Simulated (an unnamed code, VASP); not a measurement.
**HfSeS in two plane-wave programs**

Aim: how closely do two programs agree when they are given the same cell, functional and k mesh? The cell is taken from a series of runs on this material, whose earlier steps may have relaxed, scaled, displaced or heated it; both programs get it as it stands.

Main program and level: unnamed code; plane waves, with VASP 6.6.1 beside it; LDA.

### Step 1. Set-up

The cell holds 3 atoms: 1 Hf, 1 S and 1 Se. Cell: a = 3.619 Å, b = 3.756 Å, c = 30.000 Å, α = 90.0°, β = 90.0°, γ = 118.8°. Vacuum lies along c.

Coordinates:

```xyz
3
Lattice="3.6191 0.0000 0.0000 -1.8095 3.2909 0.0000 0.0000 0.0000 30.0000" Properties=species:S:1:pos:R:3
Hf    0.0000    0.0047   10.0461
S     0.0000    2.1700   11.3824
Se    1.8095    1.1162    8.4715
```

### Step 2. VASP: zone-centre phonons, LDA

Second derivatives magnify differences that forces hide, and they need a tight electronic threshold.

Lines of VASP's logs that name or quote its potential files are left out.

Contents of INCAR:

```
SYSTEM = HfSeS
PREC = Accurate
ENCUT = 500
EDIFF = 1E-08
NELM = 120
ISMEAR = 0
SIGMA = 0.01
LREAL = .FALSE.
ALGO = Normal
GGA = CA
NBANDS = 17
LASPH = .TRUE.
LORBIT = 11
LWAVE = .FALSE.
LCHARG = .FALSE.
ISIF = 2
LDIPOL = .TRUE.
IDIPOL = 3
DIPOL = 0.5 0.5 0.332
LVHAR = .TRUE.
IBRION = 8
GGA_COMPAT = .FALSE.
EFERMI = MIDGAP
NELMDL = -8
KPAR = 2
```

Contents of POSCAR:

```
HfSeS
1.0
    3.6190735974      0.0000000000      0.0000000000
   -1.8095367987      3.2909201570      0.0000000000
    0.0000000000      0.0000000000     30.0000000000
Hf S Se
1 1 1
Direct
    0.0007201054      0.0014402107      0.3348715241
    0.3296916834      0.6593833667      0.3794132864
    0.6695882113      0.3391764225      0.2823818562
```

Contents of KPOINTS:

```
Automatic mesh
0
Gamma
12 12 1
0 0 0
```

PAW data sets: Hf_pv, S and Se (LDA family, release 64).

Run with:

```
mpirun -np 2 vasp_std
```

Numbers of over 12 decimals in the logs are rounded to 6 here.

Output:

```text
[banner, memory and clock lines left out]
running    2 mpi-ranks, on    1 nodes
 distrk:  each k-point on    1 cores,    2 groups
 distr:  one band on    1 cores,    1 groups

 POSCAR found type information on POSCAR HfS Se
 POSCAR found :  3 types and       3 ions
 LDA part: xc-table for (Slater(with rela. corr.)+CA(PZ))
 , standard interpolation
 POSCAR, INCAR and KPOINTS ok, starting setup
 FFT: planning ... GRIDC
 FFT: planning ... GRID_SOFT
 FFT: planning ... GRID
 WAVECAR not read
 entering main loop
       N       E                     dE             d eps       ncg     rms          rms(c)
DAV:   1     0.108013093443E+03    0.10801E+03   -0.89079E+03  1822   0.880E+02
DAV:   2    -0.107760144572E+02   -0.11879E+03   -0.11605E+03  1962   0.161E+02
DAV:   3    -0.251827372260E+02   -0.14407E+02   -0.14359E+02  2077   0.559E+01
DAV:   4    -0.254093812280E+02   -0.22664E+00   -0.22612E+00  2112   0.869E+00
DAV:   5    -0.254149378565E+02   -0.55566E-02   -0.55538E-02  2172   0.127E+00
DAV:   6    -0.254151590455E+02   -0.22119E-03   -0.22111E-03  2155   0.250E-01
DAV:   7    -0.254151703537E+02   -0.11308E-04   -0.11305E-04  2204   0.534E-02
DAV:   8    -0.254151709151E+02   -0.56142E-06   -0.56125E-06  2164   0.117E-02    0.496E+01
DAV:   9    -0.238696714597E+02    0.15455E+01   -0.46256E+00  1769   0.984E+00    0.363E+01
DAV:  10    -0.238288408474E+02    0.40831E-01   -0.18257E+00  1992   0.762E+00    0.908E+00
DAV:  11    -0.237343000878E+02    0.94541E-01   -0.39720E-01  1864   0.359E+00    0.246E+00
DAV:  12    -0.237334815252E+02    0.81856E-03   -0.35082E-02  2064   0.111E+00    0.411E-01
DAV:  13    -0.237334968014E+02   -0.15276E-04   -0.33838E-03  1998   0.319E-01    0.192E-01
DAV:  14    -0.237335881283E+02   -0.91327E-04   -0.28444E-04  1972   0.102E-01    0.182E-01
[...]
DAV:  25    -0.237346103527E+02   -0.26553E-05   -0.36281E-08  1612   0.483E-04    0.226E-04
DAV:  26    -0.237346130428E+02   -0.26900E-05   -0.80332E-08  1738   0.650E-04    0.860E-04
DAV:  27    -0.237346137127E+02   -0.66997E-06   -0.71500E-09  1743   0.275E-04    0.611E-05
DAV:  28    -0.237346139958E+02   -0.28308E-06   -0.21177E-09  1596   0.158E-04    0.144E-04
DAV:  29    -0.237346140879E+02   -0.92093E-07    0.17777E-10  1686   0.653E-05    0.896E-05
DAV:  30    -0.237346141308E+02   -0.42933E-07    0.33163E-10  1485   0.442E-05    0.525E-05
DAV:  31    -0.237346141414E+02   -0.10599E-07    0.46239E-10  1447   0.270E-05    0.100E-05
DAV:  32    -0.237346141446E+02   -0.31316E-08    0.49289E-10  1281   0.139E-05
   1 F= -.23734614E+02 E0= -.23734614E+02  d E =0.000000E+00
 Linear response reoptimize wavefunctions to high precision
DAV:   1    -0.237346141454E+02   -0.83105E-09    0.50055E-10  1585   0.605E-06
DAV:   2    -0.237346141454E+02    0.28194E-10    0.50149E-10   919   0.217E-06
 Linear response DOF=           9
 Linear response progress:
  Degree of freedom:   1/  9
       N       E                     dE             d eps       ncg     rms          rms(c)
RMM:   1    -0.217038608556E+00   -0.21704E+00    0.39618E+00  2723   0.122E+01
RMM:   2    -0.219863514107E+00   -0.28249E-02   -0.39092E-02  3884   0.128E+00    0.591E-01
RMM:   3    -0.219451103431E+00    0.41241E-03   -0.18345E-03  5241   0.205E-01    0.216E-01
RMM:   4    -0.219105065428E+00    0.34604E-03   -0.19440E-04  5352   0.718E-02    0.153E-01
RMM:   5    -0.218781598656E+00    0.32347E-03   -0.40762E-05  5411   0.383E-02    0.142E-02
RMM:   6    -0.218756409619E+00    0.25189E-04   -0.25899E-06  5728   0.111E-02    0.549E-03
RMM:   7    -0.218763807839E+00   -0.73982E-05   -0.51513E-06  5444   0.466E-03    0.556E-03
RMM:   8    -0.218761390074E+00    0.24178E-05    0.23930E-06  5824   0.164E-03    0.283E-03
RMM:   9    -0.218760786926E+00    0.60315E-06   -0.45733E-06  6097   0.704E-04    0.354E-04
RMM:  10    -0.218760666250E+00    0.12068E-06   -0.22570E-06  6140   0.295E-04    0.512E-05
RMM:  11    -0.218760722009E+00   -0.55759E-07   -0.11303E-06  6159   0.163E-04    0.401E-05
[...]
RMM:   6    -0.104499157154E+00    0.28820E-04   -0.33351E-06  2721   0.885E-03    0.641E-03
RMM:   7    -0.104534705401E+00   -0.35548E-04   -0.13718E-06  2440   0.554E-03    0.262E-03
RMM:   8    -0.104526458514E+00    0.82469E-05   -0.87644E-08  2638   0.136E-03    0.188E-03
RMM:   9    -0.104526231183E+00    0.22733E-06   -0.32935E-08  2728   0.356E-04    0.184E-03
RMM:  10    -0.104525430770E+00    0.80041E-06   -0.25131E-08  2532   0.288E-04    0.115E-03
RMM:  11    -0.104519664448E+00    0.57663E-05    0.52768E-09  2764   0.923E-04    0.767E-04
RMM:  12    -0.104519706962E+00   -0.42515E-07   -0.17059E-06  2667   0.205E-04    0.690E-04
RMM:  13    -0.104519701802E+00    0.51600E-08   -0.16261E-07  2850   0.803E-05    0.715E-04
RMM:  14    -0.104519834989E+00   -0.13319E-06   -0.41569E-08  2688   0.613E-05    0.535E-04
RMM:  15    -0.104520224848E+00   -0.38986E-06    0.41541E-08  2890   0.105E-04    0.101E-04
RMM:  16    -0.104520487586E+00   -0.26274E-06    0.38777E-07  2942   0.948E-05    0.102E-04
RMM:  17    -0.104520447112E+00    0.40474E-07    0.30917E-07  2804   0.627E-05    0.434E-05
RMM:  18    -0.104520440423E+00    0.66890E-08   -0.64103E-09  2891   0.637E-05    0.354E-05
 first order change of Fermi-energy   0.50013E+00
[...]
RMM:  14    -0.132608423808E+00    0.47551E-06    0.22900E-07  2879   0.511E-04    0.155E-04
[...]
RMM:  19    -0.132605465140E+00    0.14381E-06    0.11318E-07  2650   0.787E-05    0.832E-06
RMM:  20    -0.132605448224E+00    0.16916E-07    0.70425E-08  2566   0.677E-05    0.215E-06
RMM:  21    -0.132605475723E+00   -0.27499E-07    0.68655E-08  2580   0.657E-05    0.191E-06
RMM:  22    -0.132605498938E+00   -0.23215E-07    0.68846E-08  2360   0.618E-05    0.223E-06
RMM:  23    -0.132605560468E+00   -0.61530E-07    0.66502E-08  2490   0.626E-05    0.635E-07
RMM:  24    -0.132605579965E+00   -0.19497E-07    0.67381E-08  2009   0.609E-05    0.228E-07
RMM:  25    -0.132605598399E+00   -0.18434E-07    0.66639E-08  2211   0.612E-05    0.179E-07
RMM:  26    -0.132605600006E+00   -0.16069E-08    0.71572E-08  1815   0.607E-05    0.733E-08
 first order change of Fermi-energy  -0.12838E+01
 force on displaced ion       2 direction 3 :  -0.000   0.506  -8.402
 Linear response progress:
  Degree of freedom:   7/  9
       N       E                     dE             d eps       ncg     rms          rms(c)
RMM:   1    -0.774250270767E-01   -0.77425E-01    0.64445E-02  6223   0.140E+00
RMM:   2    -0.791421576961E-01   -0.17171E-02   -0.23372E-03  4496   0.244E-01    0.361E-01
RMM:   3    -0.792994137282E-01   -0.15726E-03   -0.38959E-04  4399   0.877E-02    0.232E-01
RMM:   4    -0.797392423049E-01   -0.43983E-03   -0.22720E-04  4333   0.755E-02    0.318E-02
RMM:   5    -0.796066172752E-01    0.13263E-03   -0.19764E-05  4252   0.222E-02    0.178E-02
RMM:   6    -0.795969891836E-01    0.96281E-05   -0.22123E-06  4762   0.652E-03    0.973E-03
RMM:   7    -0.796135497460E-01   -0.16561E-04   -0.45767E-07  4311   0.335E-03    0.348E-03
RMM:   8    -0.796104541942E-01    0.30956E-05   -0.52274E-08  4647   0.949E-04    0.228E-03
RMM:   9    -0.796103995730E-01    0.54621E-07    0.24866E-08  4641   0.333E-04    0.668E-04
RMM:  10    -0.796094546860E-01    0.94489E-06    0.77963E-09  4334   0.360E-04    0.170E-04
RMM:  11    -0.796093717436E-01    0.82942E-07   -0.72097E-08  4723   0.972E-05    0.549E-05
RMM:  12    -0.796093997466E-01   -0.28003E-07   -0.15615E-08  4872   0.474E-05    0.226E-05
RMM:  13    -0.796094338913E-01   -0.34145E-07   -0.44343E-08  4778   0.326E-05    0.783E-06
RMM:  14    -0.796094425636E-01   -0.86722E-08   -0.26502E-08  4531   0.261E-05    0.538E-06
 first order change of Fermi-energy  -0.53582E-03
 force on displaced ion       3 direction 1 :  -3.961  -0.006   0.001
 Linear response progress:
  Degree of freedom:   8/  9
       N       E                     dE             d eps       ncg     rms          rms(c)
RMM:   1    -0.787555596527E-01   -0.78756E-01    0.65858E-02  3631   0.139E+00
RMM:   2    -0.803081264897E-01   -0.15526E-02   -0.21665E-03  2587   0.232E-01    0.361E-01
RMM:   3    -0.804654519649E-01   -0.15733E-03   -0.36814E-04  2519   0.874E-02    0.229E-01
RMM:   4    -0.809076189831E-01   -0.44217E-03   -0.24016E-04  2506   0.760E-02    0.281E-02
RMM:   5    -0.807782535489E-01    0.12937E-03   -0.19525E-05  2484   0.218E-02    0.174E-02
RMM:   6    -0.807662684956E-01    0.11985E-04   -0.24244E-06  2749   0.684E-03    0.820E-03
RMM:   7    -0.807819410582E-01   -0.15673E-04   -0.49419E-07  2495   0.347E-03    0.344E-03
RMM:   8    -0.807793708704E-01    0.25702E-05   -0.43806E-08  2717   0.892E-04    0.253E-03
RMM:   9    -0.807786881322E-01    0.68274E-06    0.24026E-08  2617   0.317E-04    0.917E-04
RMM:  10    -0.807777789783E-01    0.90915E-06   -0.31549E-08  2514   0.378E-04    0.186E-04
RMM:  11    -0.807776698226E-01    0.10916E-06   -0.90831E-08  2622   0.112E-04    0.437E-05
RMM:  12    -0.807777017964E-01   -0.31974E-07   -0.17556E-08  2699   0.602E-05    0.376E-05
RMM:  13    -0.807777719330E-01   -0.70137E-07   -0.42357E-08  2682   0.430E-05    0.904E-06
RMM:  14    -0.807777822603E-01   -0.10327E-07   -0.12856E-08  2669   0.384E-05    0.831E-06
RMM:  15    -0.807777808810E-01    0.13793E-08   -0.15353E-08  2760   0.376E-05    0.575E-06
 first order change of Fermi-energy   0.92153E-01
 force on displaced ion       3 direction 2 :  -0.000  -3.697   0.583
 Linear response progress:
  Degree of freedom:   9/  9
       N       E                     dE             d eps       ncg     rms          rms(c)
RMM:   1    -0.132958869939E+00   -0.13296E+00   -0.19045E-02  3773   0.169E+00
RMM:   2    -0.112689532913E+00    0.20269E-01   -0.73933E-03  2666   0.482E-01    0.511E-01
RMM:   3    -0.111126673780E+00    0.15629E-02   -0.44962E-03  2395   0.238E-01    0.321E-01
RMM:   4    -0.111148033802E+00   -0.21360E-04   -0.44867E-04  2486   0.941E-02    0.131E-01
RMM:   5    -0.111295612031E+00   -0.14758E-03   -0.90692E-05  2644   0.355E-02    0.339E-02
RMM:   6    -0.111386865658E+00   -0.91254E-04   -0.13560E-05  2621   0.147E-02    0.114E-02
RMM:   7    -0.111435994267E+00   -0.49129E-04   -0.22857E-06  2646   0.603E-03    0.466E-03
RMM:   8    -0.111506553191E+00   -0.70559E-04   -0.38391E-06  2427   0.643E-03    0.184E-03
RMM:   9    -0.111505026982E+00    0.15262E-05   -0.16792E-07  2498   0.149E-03    0.975E-04
RMM:  10    -0.111545680828E+00   -0.40654E-04   -0.14768E-06  2577   0.317E-03    0.182E-03
RMM:  11    -0.111545410075E+00    0.27075E-06   -0.28560E-08  2711   0.830E-04    0.946E-04
RMM:  12    -0.111554691486E+00   -0.92814E-05   -0.61934E-07  2613   0.990E-04    0.697E-04
RMM:  13    -0.111558933360E+00   -0.42419E-05   -0.69916E-07  2864   0.112E-03    0.266E-04
RMM:  14    -0.111558127079E+00    0.80628E-06   -0.77106E-08  2703   0.407E-04    0.272E-04
[...]
RMM:  19    -0.111555053905E+00    0.12970E-06   -0.18056E-08  2649   0.454E-05    0.178E-05
RMM:  20    -0.111554990474E+00    0.63431E-07   -0.29360E-08  2644   0.411E-05    0.170E-06
RMM:  21    -0.111555006072E+00   -0.15599E-07   -0.33312E-08  2568   0.301E-05    0.231E-06
RMM:  22    -0.111555047715E+00   -0.41642E-07   -0.38404E-08  2527   0.292E-05    0.165E-06
RMM:  23    -0.111555072354E+00   -0.24639E-07   -0.31030E-08  2135   0.264E-05    0.117E-06
RMM:  24    -0.111555148145E+00   -0.75792E-07   -0.28918E-08  2455   0.277E-05    0.335E-07
RMM:  25    -0.111555159127E+00   -0.10981E-07   -0.29633E-08  1907   0.261E-05    0.288E-07
RMM:  26    -0.111555169616E+00   -0.10490E-07   -0.28967E-08  2009   0.262E-05    0.763E-08
 first order change of Fermi-energy  -0.61197E+00
 force on displaced ion       3 direction 3 :  -0.000   0.589  -8.971
 Linear response finished
```

Hardware: 2 MPI ranks of AMD EPYC 7571, shared host.

From OUTCAR (step 2):

```text
ion  position               nearest neighbor table
   1  0.001  0.001  0.335-   2 2.52   2 2.52   2 2.54   3 2.64   3 2.64   3 2.69
   2  0.330  0.659  0.379-   1 2.52   1 2.52   1 2.54
   3  0.670  0.339  0.282-   1 2.64   1 2.64   1 2.69

  LATTYP: Found a base centered orthorhombic cell.
 ALAT       =     3.6190735974
 B/A-ratio  =     1.8186533478
 C/A-ratio  =     8.2894141809

 Subroutine GETGRP returns: Found  2 space group operations
 (whereof  2 operations were pure point group operations)

The static configuration has the point symmetry C_1h.

 Found     43 irreducible k-points:

   k-points           NKPTS =     43   k-points in BZ     NKDIM =     43   number of bands    NBANDS=     17

   dimension x,y,z NGX =    28 NGY =   28 NGZ =  224
   dimension x,y,z NGXF=    56 NGYF=   56 NGZF=  448

   ENCUT  =  500.0 eV  36.75 Ry    6.06 a.u.   6.60  6.85 54.70*2*pi/ulx,y,z

   NELECT =      22.0000    total number of electrons

 k-points in reciprocal lattice and weights: Automatic mesh
   0.00000000  0.00000000  0.00000000       0.007
   0.08333333  0.00000000  0.00000000       0.028
   0.16666667  0.00000000  0.00000000       0.028
   0.25000000  0.00000000  0.00000000       0.028
   0.33333333  0.00000000  0.00000000       0.028
   0.41666667 -0.00000000  0.00000000       0.028
   0.50000000  0.00000000  0.00000000       0.014
   0.00000000  0.08333333  0.00000000       0.014
   0.08333333  0.08333333  0.00000000       0.028
[...]
0.16666667  0.41666667  0.00000000       0.014
   0.00000000  0.50000000  0.00000000       0.007

 dipolmoment           0.000000      0.000000     -0.007210 electrons x Angstroem

 average (electrostatic) potential at core
       1 -47.1835       2 -95.5288       3 -67.5568

  Total       -0.5105301     -2.7472053     -0.0780094      0.0000000     -0.0007936      0.0000000
  in kB       -2.2892644    -12.3187228     -0.3498012      0.0000000     -0.0035586      0.0000000
  external PRESSURE =      -4.9859295 kB  Pullay stress =       0.0000000 kB

  energy-cutoff  :      500.00
  volume of cell :      357.30
      direct lattice vectors                 reciprocal lattice vectors
     3.619073597  0.000000000  0.000000000     0.276313806  0.151933191  0.000000000
    -1.809536799  3.290920157  0.000000000     0.000000000  0.303866382  0.000000000
     0.000000000  0.000000000 30.000000000     0.000000000  0.000000000  0.033333333

 POSITION                                       TOTAL-FORCE (eV/Angst)
 -----------------------------------------------------------------------------------
      0.00000      0.00474     10.04615        -0.000000     -0.001452      0.016743
      0.00000      2.16998     11.38240         0.000000      0.000481     -0.030956
      1.80954      1.11620      8.47146        -0.000000      0.000971      0.014213
 -----------------------------------------------------------------------------------
    total drift:                               -0.000000      0.000070     -0.000013

 Eigenvectors and eigenvalues of the dynamical matrix
 ----------------------------------------------------

   1 f  =    8.707840 THz    54.712975 2PiTHz  290.462292 cm-1    36.012718 meV
             X         Y         Z           dx          dy          dz
      0.000000  0.004740 10.046146     0.000000   -0.042696    0.390183
      0.000000  2.169978 11.382399    -0.000000    0.121257   -0.907568
      1.809537  1.116203  8.471456     0.000000   -0.013326    0.085868

   2 f  =    6.850848 THz    43.045146 2PiTHz  228.519686 cm-1    28.332817 meV
             X         Y         Z           dx          dy          dz
      0.000000  0.004740 10.046146     0.153491    0.000000    0.000000
      0.000000  2.169978 11.382399    -0.922030    0.000000    0.000000
      1.809537  1.116203  8.471456     0.355390   -0.000000   -0.000000

   3 f  =    6.681502 THz    41.981115 2PiTHz  222.870913 cm-1    27.632459 meV
             X         Y         Z           dx          dy          dz
      0.000000  0.004740 10.046146    -0.000000   -0.147183   -0.056861
      0.000000  2.169978 11.382399     0.000000    0.913119    0.108971
      1.809537  1.116203  8.471456    -0.000000   -0.359686   -0.008326

   4 f  =    6.413261 THz    40.295706 2PiTHz  213.923354 cm-1    26.523104 meV
             X         Y         Z           dx          dy          dz
      0.000000  0.004740 10.046146    -0.000000   -0.052939    0.549255
      0.000000  2.169978 11.382399     0.000000    0.024085    0.163805
      1.809537  1.116203  8.471456     0.000000    0.064465   -0.814830

   5 f  =    3.248043 THz    20.408057 2PiTHz  108.343059 cm-1    13.432821 meV
             X         Y         Z           dx          dy          dz
      0.000000  0.004740 10.046146    -0.600350    0.000000    0.000000
      0.000000  2.169978 11.382399     0.198652   -0.000000   -0.000000
      1.809537  1.116203  8.471456     0.774673   -0.000000    0.000000

   6 f  =    3.042174 THz    19.114543 2PiTHz  101.476002 cm-1    12.581415 meV
             X         Y         Z           dx          dy          dz
      0.000000  0.004740 10.046146    -0.000000   -0.596992   -0.095095
      0.000000  2.169978 11.382399     0.000000    0.200624    0.006761
      1.809537  1.116203  8.471456     0.000000    0.769691    0.042869

   7 f/i=    0.003398 THz     0.021352 2PiTHz    0.113357 cm-1     0.014054 meV
             X         Y         Z           dx          dy          dz
      0.000000  0.004740 10.046146    -0.000000   -0.785208   -0.000936
      0.000000  2.169978 11.382399    -0.000000   -0.332397   -0.000281
      1.809537  1.116203  8.471456    -0.000000   -0.522454   -0.000832

   8 f/i=    0.005555 THz     0.034906 2PiTHz    0.185308 cm-1     0.022975 meV
             X         Y         Z           dx          dy          dz
      0.000000  0.004740 10.046146     0.784870   -0.000000   -0.000000
      0.000000  2.169978 11.382399     0.332263   -0.000000   -0.000000
      1.809537  1.116203  8.471456     0.523049   -0.000000   -0.000000

   9 f/i=    0.605131 THz     3.802151 2PiTHz   20.185004 cm-1     2.502620 meV
             X         Y         Z           dx          dy          dz
      0.000000  0.004740 10.046146     0.000000    0.027564   -0.730615
      0.000000  2.169978 11.382399     0.000000   -0.013887   -0.370901
      1.809537  1.116203  8.471456     0.000000   -0.030172   -0.571639

 ELASTIC MODULI CONTR FROM IONIC RELAXATION (kBar)
 Direction    XX          YY          ZZ          XY          YZ          ZX
 --------------------------------------------------------------------------------
 XX         -94.6953    -66.9992   -129.5923     -0.0000     51.2432     -0.0000
 YY         -66.9992    -85.0107   -126.8091      0.0000    -28.2739     -0.0000
 ZZ        -129.5923   -126.8091   -213.0012     -0.0000      8.9665      0.0000
 XY          -0.0000      0.0000     -0.0000    -22.2007      0.0000     52.8960
 YZ          51.2432    -28.2739      8.9665      0.0000   -142.8777     -0.0000
 ZX          -0.0000     -0.0000      0.0000     52.8960     -0.0000   -129.2990
 --------------------------------------------------------------------------------

 vacuum level on the upper side and lower side of the slab         1.776         1.885
```

The gap is read on the k-mesh alone, so it is an upper bound where the band edges lie off the mesh. Energies printed during the response cycles are not total energies of the cell. Harder data sets than Hf_pv exist (the GW ones), and pressures, volumes and forces can shift noticeably with them.

### Going back: the dipole correction in a response run

The input of VASP's phonon run in step 2 combines linear response (IBRION = 8) with the dipole correction (LDIPOL). VASP doesn't warn of that, but in this version the combination can spoil the modes that move atoms along the normal. The modes show it: a free slab can be moved in any direction at no cost, so three of them must be zero, yet only two lie within 10 cm⁻¹ of zero.

The rerun leaves the dipole correction out. Changes to INCAR:

```diff
-LDIPOL = .TRUE.
-IDIPOL = 3
-DIPOL = 0.5 0.5 0.332
-LVHAR = .TRUE.
-KPAR = 2
+KPAR = 16
```

KPAR shares the k points among the ranks. The runs side by side:

| run | LDIPOL |
| --- | --- |
| first run | on |
| rerun | off |
| finite displacements | on |

The modes in cm⁻¹, with imaginary ones negative and each column sorted, so that a row need not be the same vibration throughout:

| no. | first run | rerun | finite displacements |
| --- | --- | --- | --- |
| 1 | -20.2 | -0.1 | -0.1 |
| 2 | -0.2 | -0.1 | -0.1 |
| 3 | -0.1 | -0.1 | 0.0 |
| 4 | 101.5 | 101.5 | 101.6 |
| 5 | 108.3 | 108.4 | 108.5 |
| 6 | 213.9 | 213.7 | 213.8 |
| 7 | 222.9 | 223.1 | 223.1 |
| 8 | 228.5 | 228.4 | 228.4 |
| 9 | 290.5 | 297.0 | 297.6 |

Finite displacements (IBRION = 6) are an independent check, and do work with the dipole correction. Row by row, the rerun and that check differ by at most 0.6 cm⁻¹. The first run was on 2 MPI ranks of AMD EPYC 7571, shared host. The new runs used another build of VASP 6.6.1, on 16 MPI ranks of AMD EPYC (Zen 4) in a virtual machine, shared host.

Row by row, the first run and the rerun differ most at no. 1 (-20.2 against -0.1 cm⁻¹) and no. 9 (290.5 against 297.0 cm⁻¹). These values supersede the first ones. Other numbers and conclusions above still rest on the first settings, and may be off too.

[end of part 1 of 2]

[Lines on the potential files, build, host, timing and source positions are cut from VASP's logs without a mark.]

[Logs are printed without paths, hosts, clocks, repeated set-up lines and the standing remarks that a program may print on its own settings, such as how far it seeks lower states.]

[Hosts, paths, dates, database ids (printed as entryN), source tags and the programs' standing remarks are cut or masked in the printed files.]

[VASP runs that did not converge can be left out without a line of their own.]
